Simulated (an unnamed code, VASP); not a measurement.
**Cross-check of SiTe2 between VASP and the unnamed code**

Wanted: the spread between two codes on one cell, functional and k mesh. The cell is taken from a series of runs on this material, whose earlier steps may have relaxed, scaled, displaced or heated it; both programs get it as it stands.

Calculated with the unnamed code; plane waves, with VASP 6.6.1 beside it; PBEsol.

### Step 1. Starting point

The cell holds 3 atoms: 1 Si and 2 Te. Cell: a = 3.814 Å, b = 3.758 Å, c = 30.424 Å, α = 90.0°, β = 90.0°, γ = 120.5°. Vacuum lies along c.

### Step 2. The unnamed code: zone-centre phonons, PBEsol

The unnamed code runs on its PAW soft_1 files.

Second derivatives magnify differences that forces hide, and they need a tight electronic threshold.

Input file input.yaml:

```yaml
crystal:
  lattice:
    - [3.8143980082, 0.0, 0.0]
    - [-1.9071990041, 3.2385937012, 0.0]
    - [0.0, 0.0, 30.424]
  atoms:
    - { symbol: Si, position: [0.0, 0.0, 0.328687878] }
    - { symbol: Te, position: [0.3351465977, 0.6702931954, 0.3815029068] }
    - { symbol: Te, position: [0.6648534023, 0.3297068046, 0.2758728492] }
  periodic: [true, true, false]
kpoints:
  mp_grid: { grid: [15, 15, 1] }
hamiltonian:
  xc: pbesol
  pseudopotentials: { kind: paw, paw: { folder: soft_1 }, xc_functional: pbe }
scf:
  occupations: { method: methfessel_paxton, width: 0.2 }
output:
  eigenvalues: true
phonons:
  method: dfpt
```

Command:

```bash
dft run input.yaml --threads 8 --pin off --max-ram 16384MiB --backend cpu --events-out ev --progress --plain --runs-dir out
```

Numbers of over 12 decimals in the logs are rounded to 6 here.

What it wrote:

```text
Warning: crystal.symmetry: narrowed to the stabiliser of the run's FFT grids — unitary ops 4 → 2. A phonons.method: dfpt run fills in the rows of the dynamical matrix that it does not solve by its symmetry operations, which is exact only for operations that map its FFT grids onto themselves: filled in by any other, the frequencies could depend on the order in which like atoms are typed, or, by more than the grids' own error, on where the crystal sits among the grids' points. Excluded: 2 operations. The run can therefore solve more perturbations, solve them on more k-points, or both, and cost more. [rest of the remark cut]
Engine: dft, aarch64-unknown-linux-gnu
Pseudopotentials: kind: paw
Pseudopotential: Si, paw, valence charge 4, recommended cutoff 420 eV (normal), soft_1/Si.paw
Pseudopotential: Te, paw, valence charge 16, recommended cutoff 420 eV (normal), soft_1/Te.paw
Functional definition: PBEsol
  exchange = pbesol_x
  correlation = pbesol_c
Crystal: 3 atoms, lattice volume = 375.836 Å³
Basis set: ecut = 420 eV, 7381 PW (Γ), exchange–correlation on 54×54×432 points (8 copies of the dense FFT grid, shifted against one another)
Bands: 22, of which v1, the nominal top of the filled ones, is band 18 counted from 1 (17 counted from 0)
Symmetry: 4 space group operations
k-points: 64 of 225 (irreducible under 2 space group operations, time reversal used)
Non-local potential: Si, projectors of the file, l = 0: 2, l = 1: 2, l = 2: 1
Non-local potential: Te, projectors of the file, l = 0: 2, l = 1: 2, l = 2: 2, l = 3: 1
PAW form: soft (Blöchl's): semilocal exchange-correlation on the pseudo side does not see the compensation charge
PAW frozen core: Si, regenerated for the run's functional, and the local potential with it (the file was generated under x = pbe(κ = 0.804, μ = 0.219515), c = pbe(β = 0.066725))
PAW frozen core: Te, regenerated for the run's functional, and the local potential with it (the file was generated under x = pbe(κ = 0.804, μ = 0.219515), c = pbe(β = 0.066725))
PAW one-centre angular grid: Si, 110 points (default); XC on 64 Gauss nodes
PAW one-centre angular grid: Te, 590 points (default); XC on 64 Gauss nodes
Initial density: superposition of atomic densities (neutral atoms: chi_scale 0, normalization atom)
Initial wavefunctions: pseudopotential atomic-orbital guess
Functional: x = pbesol(κ = 0.804, μ = 0.123457), c = pbesol(β = 0.046)
iter 1 solved again at ethr=1.46e-3 eV; its pass at ethr=3.10e-3 eV (dr2=5.26e-1 eV) is discarded
SCF iter   1: F=—  HF=-14424.669257 eV  |F-HF|=—  |Δ(HF+E_count)|=         —  Δρ=9.68e-3  dr2=5.37e-1  ethr=1.46e-3  ⟨swp⟩=1.6  Hψ=14081  notcnv=0
preconditioner: auto → LDOS  [metal: Δε(μ)=0.041 eV  Ē_g=8.518 eV  σ=0.200 eV  W_gap=0.17  n_scr=16 (ndim 8)  ℏωp=7.7 eV  f_vac=0.747  D(μ)=1.47/eV (n_scr^D=8)  β→1.0]
SCF iter   2: F=—  HF=-14424.589501 eV  |F-HF|=—  |Δ(HF+E_count)|=   7.98e-2  S|Δr|=    0.00e0  Δρ=3.48e-3  dr2=1.58e-1  ethr=1.46e-3  ⟨swp⟩=4.7  Hψ=3697  notcnv=0
SCF iter   3: F=—  HF=-14424.564141 eV  |F-HF|=—  |Δ(HF+E_count)|=   2.54e-2  S|Δr|=    0.00e0  Δρ=1.64e-3  dr2=2.29e-2  ethr=4.40e-4  ⟨swp⟩=3.8  Hψ=4083  notcnv=0
SCF iter   4: F=—  HF=-14424.558998 eV  |F-HF|=—  |Δ(HF+E_count)|=   5.14e-3  S|Δr|=    0.00e0  Δρ=2.66e-4  dr2=7.46e-4  ethr=6.35e-5  ⟨swp⟩=3.7  Hψ=3154  notcnv=0
SCF iter   5: F=—  HF=-14424.558875 eV  |F-HF|=—  |Δ(HF+E_count)|=   1.23e-4  S|Δr|=    0.00e0  Δρ=7.51e-5  dr2=3.98e-5  ethr=2.07e-6  ⟨swp⟩=3.9  Hψ=3190  notcnv=0
SCF iter   6: F=—  HF=-14424.558866 eV  |F-HF|=—  |Δ(HF+E_count)|=   9.01e-6  S|Δr|=    0.00e0  Δρ=1.28e-5  dr2=6.29e-7  ethr=1.11e-7  ⟨swp⟩=3.9  Hψ=3583  notcnv=0
SCF iter   7: F=—  HF=-14424.558912 eV  |F-HF|=—  |Δ(HF+E_count)|=   4.60e-5  S|Δr|=    0.00e0  Δρ=3.18e-6  dr2=4.28e-8  ethr=1.75e-9  ⟨swp⟩=3.1  Hψ=2981  notcnv=0
SCF iter   8: F=—  HF=-14424.558912 eV  |F-HF|=—  |Δ(HF+E_count)|=   6.20e-8  S|Δr|=    0.00e0  Δρ=7.00e-7  dr2=1.98e-9  ethr=1.19e-10  ⟨swp⟩=3.1  Hψ=3202  notcnv=0
SCF iter   9: F=—  HF=-14424.558912 eV  |F-HF|=—  |Δ(HF+E_count)|=   1.02e-8  S|Δr|=    0.00e0  Δρ=2.46e-7  dr2=2.33e-10  ethr=5.51e-12  ⟨swp⟩=3.6  Hψ=3522  notcnv=0
SCF iter  10: F=—  HF=-14424.558912 eV  |F-HF|=—  |Δ(HF+E_count)|=   1.47e-9  S|Δr|=    0.00e0  Δρ=5.09e-8  dr2=1.07e-11  ethr=1.00e-12  ⟨swp⟩=2.9  Hψ=2813  notcnv=0
SCF iter  11: F=-14424.558912 eV  HF=-14424.558912 eV  |F-HF|=4.55e-11  |Δ(HF+E_count)|=  5.35e-10  S|Δr|=    0.00e0  Δρ=9.31e-9  dr2=3.15e-13  ethr=1.00e-12  ⟨swp⟩=14.4  Hψ=10360  notcnv=0
SCF 1 converged in 11 iterations: F = -14424.558912 eV  dr2 = 3.15e-13
  greatest PAW one-centre occupation: 0.998 electrons in one spin orbital (limit 2), on the Te atom at site 2 (counted from 0), in its partial waves of l = 2
DFPT response loops at Γ: preconditioner auto → none (partly filled bands, converged f_vac=0.752); β = 0.50; Broyden in place of MSR1
SCF converged after 11 iterations
Stability not checked: this state was not tested for a lower state beside it, because cold or Methfessel-Paxton smearing, or corrected tetrahedra, fill the levels in a way that the test cannot read (fill_not_monotonic; see scf.lower_state_search)
Free energy (F): -14424.558912 eV
Harris-Foulkes:  -14424.558912 eV  (|F-HF|=4.55e-11)
Internal energy: -14424.558787 eV  (E = F + TS)
E sigma→0 (E₀):  -14424.558881 eV
Entropy (-TS):   -0.000124 eV (-0.041 meV/atom)
Fermi energy:    -4.951733 eV
--- Per-component energies (eV) ---
  E_band       = -991.977032
  E_kinetic    = 386.583251
  E_local      = -57998.622275  (includes V_loc(G=0)·N_el)
  E_nonlocal   = 157.913223
  E_hartree    = 28753.766722
  E_xc         = -299.099934
  E_vxc        = -251.777302  (∫ρ·V_xc dr)
  E_paw        = -9684.338569  (= ΣΔE_a)
  E_vpaw       = -793.607592  (= ΣTr[D̂ρ^β])
  E_aug_tail   = 0.000213  (compensation charges beyond the density's cutoff)
  E_ewald      = 24258.457398
  E_core_change = 0.781183  (= ΣΔE_core)
  E_smearing   = -0.000124  (= −TS)
  E_closure    = 0.000000  (closes the sum)
  Σ components = -14424.558912   (vs F -14424.558912, Δ=0.00e0)
--- Band table (eV; the first three rows and the last of 64) ---
  k-point 0: bands = [... 14 lower, -5.5980, -5.4114, -4.9843, -4.8588, -3.5536, -1.9193 (-1.9192°), -1.6688, -1.5353]
  k-point 1: bands = [... 14 lower, -6.0737, -5.8723, -5.2098, -4.8462, -3.1235, -1.9118 (-1.9118°), -1.6000, -1.3315]
  k-point 2: bands = [... 14 lower, -6.6753, -6.3435, -5.9801, -4.7740, -2.9842, -1.9299, -1.3689, -0.6977]
  k-point 63: bands = [... 14 lower, -8.8148, -7.9995, -6.9009, -5.7296, -3.6955, -1.7920, -0.3892, 0.2097]
  ° read free of the cell's end (the report's vacuum.weakly_bound_levels)
--- Phonons (Γ-DFPT): 9 representative perturbations + reference, on 64 of 225 k-points (Σ response iterations 33) ---
  ASR residual: 2.972e-5 → 0.000e0 eV/Å²; symmetrization residual: 1.029e-5 eV/Å²
  The last average, over the group as it would stand without the narrowing to the FFT grids, took up to 6.975e-7 eV/Å² of the zone centre's force constants
  ASR residual per site (eV/Å²): 2.97e-5 9.07e-6 1.01e-5
  Γ frequencies (cm⁻¹): 0.00 0.00 0.00 79.55 81.98 146.07 201.88 205.79 306.28
  non-analytic LO–TO correction: not included (Born effective charges unavailable; polar crystals: no LO–TO splitting at Γ)
```

Run time: 65 s. Hardware: 8 threads of Arm Neoverse V2, shared host; peak memory 2.1 GiB.

The column dr2 measures how far the density is from self-consistency, as an energy; F and HF (Harris–Foulkes) agree once it is small.

(Continued in part 2 of 2.)

[Lines on the potential files, build, host, timing and source positions are cut from VASP's logs without a mark.]

[Logs are printed without paths, hosts, clocks, repeated set-up lines and the standing remarks that a program may print on its own settings, such as how far it seeks lower states.]

[Hosts, paths, dates, database ids (printed as entryN), source tags and the programs' standing remarks are cut or masked in the printed files.]

[VASP runs that did not converge can be left out without a line of their own.]
